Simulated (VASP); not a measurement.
Crystal: Si3Bi.

```
CELL_PARAMETERS angstrom
0.00000 3.37746 3.37746
3.37746 0.00000 3.37746
3.37746 3.37746 0.00000
ATOMIC_POSITIONS crystal
Si 0.25000 0.25000 0.25000
Si 0.75000 0.75000 0.75000
Si 0.50000 0.50000 0.50000
Bi 0.00000 0.00000 0.00000
```

The cell was generated, and may not be a known phase.

```yaml
Program: VASP 6.6.1
Task: relaxation of cell and atoms
Functional: PBE
Potentials_or_basis: VASP PAW PBE potentials, release 64 (Si, Bi_d)
Cutoff: 600 eV
k_mesh: 12 × 12 × 12
Occupations: gaussian, width 0.1 eV
Spin: no spin polarisation
```

At the start: pressure 2.3 GPa; volume 19.26 Å³/atom.

**Question.** Where does the relaxation end?

**Answer.** Over 3 steps the energy falls by 4.3 meV/atom and the volume is 19.88 Å³/atom (+3.2 %); space group Fm-3m (No. 225, to 0.1 Å) before and after.

Step by step:
```tsv
step	energy change (eV)	largest force (eV/Å)	pressure (GPa)	volume (Å³)
1	0.0000	0.0000	2.28	77.06
2	-0.0160	0.0000	-0.50	80.15
3	-0.0171	0.0000	-0.01	79.53
```

Final structure:
```cif
data_structure
_symmetry_space_group_name_H-M 'P 1'
_symmetry_Int_Tables_number 1
_cell_length_a 4.8270
_cell_length_b 4.8270
_cell_length_c 4.8270
_cell_angle_alpha 60.000
_cell_angle_beta 60.000
_cell_angle_gamma 60.000
_cell_volume 79.53
loop_
_atom_site_label
_atom_site_type_symbol
_atom_site_fract_x
_atom_site_fract_y
_atom_site_fract_z
_atom_site_occupancy
Si1 Si 0.25000 0.25000 0.25000 1
Si2 Si 0.75000 0.75000 0.75000 1
Si3 Si 0.50000 0.50000 0.50000 1
Bi1 Bi 0.00000 0.00000 0.00000 1
```

Caveat: the highest band isn't always empty, so the run may have too few bands.

The PBE cell relaxation behind this (4 atoms in its input) took 7.8 min of wall time on one MPI rank of Intel Xeon 8259CL. Command: `mpirun -np 1 vasp_std > vasp.out`. The host was shared with other jobs, which can slow a run.

A second look at the settings:

There is a warning in the output of the VASP run above:

```
Your highest band is occupied at some k-points! Unless you are
performing a calculation for an insulator or semiconductor, without
unoccupied bands, you have included TOO FEW BANDS!! Please increase
the parameter NBANDS in file INCAR to ensure that the highest band
is unoccupied at all k-points. It is always recommended to include
a few unoccupied bands to accelerate the convergence of
molecular-dynamics runs (even for insulators or semiconductors),
since the presence of unoccupied bands improves wavefunction
prediction and helps to suppress 'band-crossings'.
```

With 17 bands the highest one wasn't always empty. A run without an empty band can't tell whether further states should be occupied, and if they should, its results are off.

So the calculation was run again with this line in the INCAR, all else as before:

```
NBANDS = 24
```

The warning no longer appears.

|  | first run | second run |
| --- | --- | --- |
| energy per atom, σ → 0 (eV) | -4.3034 | -4.3054 |
| relaxed volume per atom (Å³) | 19.88 | 19.89 |
| relaxed length of the first cell vector (Å) | 4.827 | 4.827 |

With the change the energy per atom falls by 0.0020 eV. As far as this setting goes, the second run's values are the better ones. The other settings and the input cell are as before, and weren't tested.

Both runs used VASP 6.6.1, the later one in a build with local bug fixes that don't change this comparison. The second took 260 s on one core of an Intel Xeon Platinum 8375C, on a shared host.
